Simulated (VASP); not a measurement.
Wanted: the native input for a VASP 6.6.1 run.

```yaml
Task: relaxation of cell and atoms
Functional: PBE
Potentials_or_basis: VASP PAW PBE potentials, release 64 (B)
Cutoff: 600 eV
k_mesh: 12 × 12 × 2
Occupations: gaussian, width 0.1 eV
Spin: no spin polarisation
Dipole_correction: no
Further_INCAR_settings: ALGO = Normal; EDIFF = 1e-07; IBRION = 2; EDIFFG = -0.04; NSW = 90; ISIF = 3
```

The structure of B lies in POSCAR:

```
B
1.0
    2.3968587606      0.0000000000      0.0000000000
   -1.1984293803      2.0757405760      0.0000000000
    0.0000000000      0.0000000000      9.2569210259
B
7
Direct
    0.3333333333      0.6666666667      0.7808725370
    0.6666666667      0.3333333333      0.9241937610
    0.3333333333      0.6666666667      0.0758062390
    0.6666666667      0.3333333333      0.2191274630
    0.3333333333      0.6666666667      0.3604430248
    0.0000000000      0.0000000000      0.5000000000
    0.6666666667      0.3333333333      0.6395569752
```

One way to write it, as run:

INCAR

```
SYSTEM = B
PREC = Accurate ; ENCUT = 600
EDIFF = 1E-7 ; ISMEAR = 0
SIGMA = 0.1 ; LREAL = .FALSE.
LASPH = .TRUE. ; NELM = 100
ALGO = Normal ; ISIF = 3
LWAVE = .FALSE. ; LCHARG = .FALSE.
GGA = PE ; IBRION = 2
NSW = 90 ; EDIFFG = -0.04
```

KPOINTS

```
Automatic mesh
0
G
  12 12 2
  0 0 0
```

Potentials or basis: VASP PAW PBE potentials, release 64 (B).

Launch:

```console
$ cat potpaw_PBE.64/B/POTCAR > POTCAR
$ mpirun -np 1 vasp_std > vasp.out
```

It gave:

The relaxed volume is 6.48 Å³/atom and the relaxed cell is a = 2.339 Å, b = 2.339 Å, c = 9.576 Å, α = 90.00°, β = 90.00°, γ = 120.00°. The space group after relaxing (to 0.05 Å) is P-3m1 (No. 164), the energy gained by relaxing is 10.8 meV/atom and the ionic steps are 12. The pressure after relaxing is -0.2 GPa. The largest force after relaxing is 0.027 eV/Å.

It took 5.2 min on 1 thread of Intel Xeon 6975P-C, with other jobs on the host, peak memory 0.18 GiB.

Follow-up:

The output of the VASP run above holds a warning:

```
Your highest band is occupied at some k-points! Unless you are
performing a calculation for an insulator or semiconductor, without
unoccupied bands, you have included TOO FEW BANDS!! Please increase
the parameter NBANDS in file INCAR to ensure that the highest band
is unoccupied at all k-points. It is always recommended to include
a few unoccupied bands to accelerate the convergence of
molecular-dynamics runs (even for insulators or semiconductors),
since the presence of unoccupied bands improves wavefunction
prediction and helps to suppress 'band-crossings'.
```

With 14 bands the highest one wasn't always empty. A run without an empty band can't tell whether further states should be occupied, and if they should, its results are off.

The run was repeated with this line in the INCAR, and nothing else changed:

```
NBANDS = 20
```

The warning no longer appears.

|  | first run | second run |
| --- | --- | --- |
| relaxed volume per atom (Å³) | 6.48 | 6.49 |
| relaxed length of the first cell vector (Å) | 2.339 | 2.341 |
| relaxed length of the third cell vector (Å) | 9.576 | 9.573 |

Here the values hardly move, which could only be known by checking.

Both runs used VASP 6.6.1, the later one in a build with local bug fixes. The second took 108 s on one core of an Intel Xeon 6975P-C, on a shared host.
